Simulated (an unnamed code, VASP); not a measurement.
# Cross-check of W2C between VASP and the unnamed code

Aim: how closely do two programs agree when they are given the same cell, functional and k mesh? The cell is taken from a series of runs on this material, whose earlier steps may have relaxed, scaled, displaced or heated it; both programs get it as it stands.

Program: the unnamed code. Level of theory: plane waves, with VASP 6.6.1 beside it; PBE. Results are calculated unless marked as measured.

### 1. Set-up

The cell holds 3 atoms: 1 C and 2 W. Its edges and angles: a = 2.960 Å, b = 2.960 Å, c = 28.600 Å, α = 90.0°, β = 90.0°, γ = 120.0°. Vacuum lies along c.

### 2. The unnamed code: zone-centre phonons, PBE

The unnamed code runs on its PAW soft_1 files.

Second derivatives magnify differences that forces hide, and they need a tight electronic threshold.

Contents of input.yaml:

```yaml
crystal:
  lattice:
    - [2.9601461733, 0.0, 0.0]
    - [-1.4800730866, 2.563561785, 0.0]
    - [0.0, 0.0, 28.6]
  atoms:
    - { symbol: C, position: [0.0, 0.0, 0.3496503497] }
    - { symbol: W, position: [0.3333333333, 0.6666666667, 0.3926117349] }
    - { symbol: W, position: [0.6666666667, 0.3333333333, 0.3066889645] }
  periodic: [true, true, false]
kpoints:
  mp_grid: { grid: [18, 18, 1] }
hamiltonian:
  xc: pbe
  pseudopotentials: { kind: paw, paw: { folder: soft_1 } }
scf:
  occupations: { method: methfessel_paxton, width: 0.2 }
output:
  eigenvalues: true
phonons:
  method: dfpt
```

Run with:

```console
$ dft run input.yaml --threads 4 --pin off --max-ram 16384MiB --backend cpu --events-out ev --progress --plain --runs-dir out
```

Numbers of over 12 decimals in the logs are rounded to 6 here.

The program printed:

```text
Warning: crystal.symmetry: narrowed to the stabiliser of the run's FFT grids — unitary ops 12 → 6. A phonons.method: dfpt run fills in the rows of the dynamical matrix that it does not solve by its symmetry operations, which is exact only for operations that map its FFT grids onto themselves: filled in by any other, the frequencies could depend on the order in which like atoms are typed, or, by more than the grids' own error, on where the crystal sits among the grids' points. Excluded: 6 operations. The run can therefore solve more perturbations, solve them on more k-points, or both, and cost more. [rest of the remark cut]
Engine: dft, aarch64-unknown-linux-gnu
Pseudopotentials: kind: paw
Pseudopotential: C, paw, valence charge 4, recommended cutoff 420 eV (normal), soft_1/C.paw
Pseudopotential: W, paw, valence charge 14, recommended cutoff 420 eV (normal), soft_1/W.paw
Functional definition: PBE
  parameter kappa = 0.804
  parameter beta = 0.066725
  exchange = pbe_x(kappa = kappa, mu = beta*pi^2/3)
  correlation = pbe_c(beta = beta)
Crystal: 3 atoms, lattice volume = 217.032 Å³
Basis set: ecut = 420 eV, 4163 PW (Γ), exchange–correlation on 40×40×384 points (8 copies of the dense FFT grid, shifted against one another)
Bands: 20, of which v1, the nominal top of the filled ones, is band 16 counted from 1 (15 counted from 0)
Symmetry: 12 space group operations
k-points: 91 of 324 (irreducible under 2 space group operations, time reversal used)
Non-local potential: C, projectors of the file, l = 0: 2, l = 1: 2, l = 2: 1
Non-local potential: W, projectors of the file, l = 0: 3, l = 1: 2, l = 2: 2, l = 3: 1
PAW form: soft (Blöchl's): semilocal exchange-correlation on the pseudo side does not see the compensation charge
PAW one-centre angular grid: C, 110 points (default); XC on 64 Gauss nodes
PAW one-centre angular grid: W, 590 points (default); XC on 64 Gauss nodes
Initial density: superposition of atomic densities (neutral atoms: chi_scale 0, normalization atom)
Initial wavefunctions: pseudopotential atomic-orbital guess
Functional: x = pbe(κ = 0.804, μ = 0.219515), c = pbe(β = 0.066725)
SCF iter   1: F=—  HF=-21022.465071 eV  |F-HF|=—  |Δ(HF+E_count)|=         —  Δρ=5.17e-2  dr2=1.32e1  ethr=3.10e-3  ⟨swp⟩=11.3  Hψ=32734  notcnv=0
automatic band count: the SCF goes on with 24 bands, as 20 were too few: they end inside the smearing window of the response
preconditioner: auto → LDOS  [metal: Δε(μ)=0.016 eV  Ē_g=9.433 eV  σ=0.200 eV  W_gap=0.07  n_scr=18 (ndim 8)  ℏωp=10.1 eV  f_vac=0.743  D(μ)=2.53/eV (n_scr^D=12)  β→1.0]
SCF iter   2: F=—  HF=-21019.760447 eV  |F-HF|=—  |Δ(HF+E_count)|=    2.70e0  S|Δr|=    0.00e0  Δρ=1.55e-2  dr2=6.20e-1  ethr=3.10e-3  ⟨swp⟩=4.4  Hψ=6803  notcnv=0  defer=261
SCF iter   3: F=—  HF=-21019.734088 eV  |F-HF|=—  |Δ(HF+E_count)|=   2.64e-2  S|Δr|=    0.00e0  Δρ=6.71e-3  dr2=2.30e-1  ethr=1.94e-3  ⟨swp⟩=3.3  Hψ=5865  notcnv=0  defer=239
SCF iter   4: F=—  HF=-21019.676967 eV  |F-HF|=—  |Δ(HF+E_count)|=   5.71e-2  S|Δr|=    0.00e0  Δρ=1.48e-3  dr2=8.92e-3  ethr=7.20e-4  ⟨swp⟩=3.5  Hψ=4395  notcnv=0  defer=239
SCF iter   5: F=—  HF=-21019.675431 eV  |F-HF|=—  |Δ(HF+E_count)|=   1.54e-3  S|Δr|=    0.00e0  Δρ=2.06e-4  dr2=3.90e-4  ethr=2.79e-5  ⟨swp⟩=3.9  Hψ=4615  notcnv=0  defer=239
SCF iter   6: F=—  HF=-21019.675436 eV  |F-HF|=—  |Δ(HF+E_count)|=   4.60e-6  S|Δr|=    0.00e0  Δρ=5.34e-5  dr2=1.98e-5  ethr=1.22e-6  ⟨swp⟩=3.5  Hψ=3909  notcnv=0  defer=239
SCF iter   7: F=—  HF=-21019.675443 eV  |F-HF|=—  |Δ(HF+E_count)|=   6.95e-6  S|Δr|=    0.00e0  Δρ=1.29e-5  dr2=5.23e-7  ethr=6.20e-8  ⟨swp⟩=3.8  Hψ=4388  notcnv=0  defer=239
SCF iter   8: F=—  HF=-21019.675565 eV  |F-HF|=—  |Δ(HF+E_count)|=   1.23e-4  S|Δr|=    0.00e0  Δρ=3.45e-6  dr2=2.60e-8  ethr=1.63e-9  ⟨swp⟩=3.7  Hψ=4768  notcnv=0  defer=239
SCF iter   9: F=—  HF=-21019.675565 eV  |F-HF|=—  |Δ(HF+E_count)|=   9.86e-8  S|Δr|=    0.00e0  Δρ=6.48e-7  dr2=1.03e-9  ethr=8.12e-11  ⟨swp⟩=4.0  Hψ=4664  notcnv=0  defer=239
SCF iter  10: F=—  HF=-21019.675565 eV  |F-HF|=—  |Δ(HF+E_count)|=   6.74e-9  S|Δr|=    0.00e0  Δρ=1.31e-7  dr2=3.88e-11  ethr=3.21e-12  ⟨swp⟩=3.8  Hψ=4461  notcnv=0  defer=239
SCF iter  11: F=-21019.675565 eV  HF=-21019.675565 eV  |F-HF|=7.28e-12  |Δ(HF+E_count)|=  4.40e-10  S|Δr|=    0.00e0  Δρ=2.81e-8  dr2=1.19e-12  ethr=1.00e-12  ⟨swp⟩=25.8  Hψ=22685  notcnv=0
SCF 1 converged in 11 iterations: F = -21019.675565 eV  dr2 = 1.19e-12
  greatest PAW one-centre occupation: 0.999 electrons in one spin orbital (limit 2), on the W atom at site 2 (counted from 0), in its partial waves of l = 0
DFPT response loops at Γ: preconditioner auto → none (partly filled bands, converged f_vac=0.746); β = 0.50; Broyden in place of MSR1
SCF converged after 11 iterations
Stability not checked: this state was not tested for a lower state beside it, because cold or Methfessel-Paxton smearing, or corrected tetrahedra, fill the levels in a way that the test cannot read (fill_not_monotonic; see scf.lower_state_search)
Free energy (F): -21019.675565 eV
Harris-Foulkes:  -21019.675565 eV  (|F-HF|=7.28e-12)
Internal energy: -21019.677372 eV  (E = F + TS)
E sigma→0 (E₀):  -21019.676017 eV
Entropy (-TS):   0.001807 eV (0.602 meV/atom)
Fermi energy:    -5.140018 eV
Step filling:    the computed levels leave a gap of 0.0000 eV = 0.0 smearing widths at the electron count; against every level under it full and every level over it empty, smearing changes F+E_penalty+E_count by +0.392 meV and its σ→0 estimate by -0.059 meV
--- Per-component energies (eV) ---
  E_band       = -1004.790095
  E_kinetic    = 927.124941
  E_local      = -71119.260221  (includes V_loc(G=0)·N_el)
  E_nonlocal   = -26.951557
  E_hartree    = 35031.513856
  E_xc         = -579.777064
  E_vxc        = -517.174592  (∫ρ·V_xc dr)
  E_paw        = -17255.135521  (= ΣΔE_a)
  E_vpaw       = -331.556758  (= ΣTr[D̂ρ^β])
  E_aug_tail   = 0.000304  (compensation charges beyond the density's cutoff)
  E_ewald      = 32002.807890
  E_smearing   = 0.001807  (= −TS)
  E_closure    = -0.000000  (closes the sum)
  Σ components = -21019.675565   (vs F -21019.675565, Δ=0.00e0)
--- Band table (eV; the first three rows and the last of 91) ---
  k-point 0: bands = [... 12 lower, -8.1346, -6.3388, -6.3388, -6.2368, -6.2291, -4.5401, -4.5401, -3.5890, ... 4 higher]
  k-point 1: bands = [... 12 lower, -8.0923, -6.5847, -6.2521, -6.2402, -6.1379, -4.6530, -4.6135, -3.5381, ... 4 higher]
  k-point 2: bands = [... 12 lower, -7.9982, -6.9794, -6.5128, -6.0004, -5.9260, -4.7232, -4.7086, -3.4350, ... 4 higher]
  k-point 90: bands = [... 12 lower, -7.9631, -7.1343, -6.6297, -5.5491, -4.1440, -3.4191, -2.3487, -1.8542, ... 4 higher]
  ° read free of the cell's end (the report's vacuum.weakly_bound_levels)
--- Phonons (Γ-DFPT): 6 representative perturbations + reference, on 91 of 324 k-points (Σ response iterations 32) ---
  ASR residual: 5.017e-5 → 0.000e0 eV/Å²; symmetrization residual: 3.174e-6 eV/Å²
  The last average, over the group as it would stand without the narrowing to the FFT grids, took up to 5.304e-7 eV/Å² of the zone centre's force constants
  ASR residual per site (eV/Å²): 5.02e-5 6.83e-6 5.94e-6
  Γ frequencies (cm⁻¹): 0.00 0.00 0.00 109.65 109.65 136.35 638.88 638.88 685.40
  non-analytic LO–TO correction: not included (Born effective charges unavailable; polar crystals: no LO–TO splitting at Γ)
```

Elapsed: 78 s, on 4 threads of Arm Neoverse V2, shared host; peak memory 1.5 GiB.

The column dr2 measures how far the density is from self-consistency, as an energy; F and HF (Harris–Foulkes) agree once it is small.

(Continued in part 2 of 2.)

[Lines on the potential files, build, host, timing and source positions are cut from VASP's logs without a mark.]

[Logs are printed without paths, hosts, clocks, repeated set-up lines and the standing remarks that a program may print on its own settings, such as how far it seeks lower states.]

[Hosts, paths, dates, database ids (printed as entryN), source tags and the programs' standing remarks are cut or masked in the printed files.]

[VASP runs that did not converge can be left out without a line of their own.]
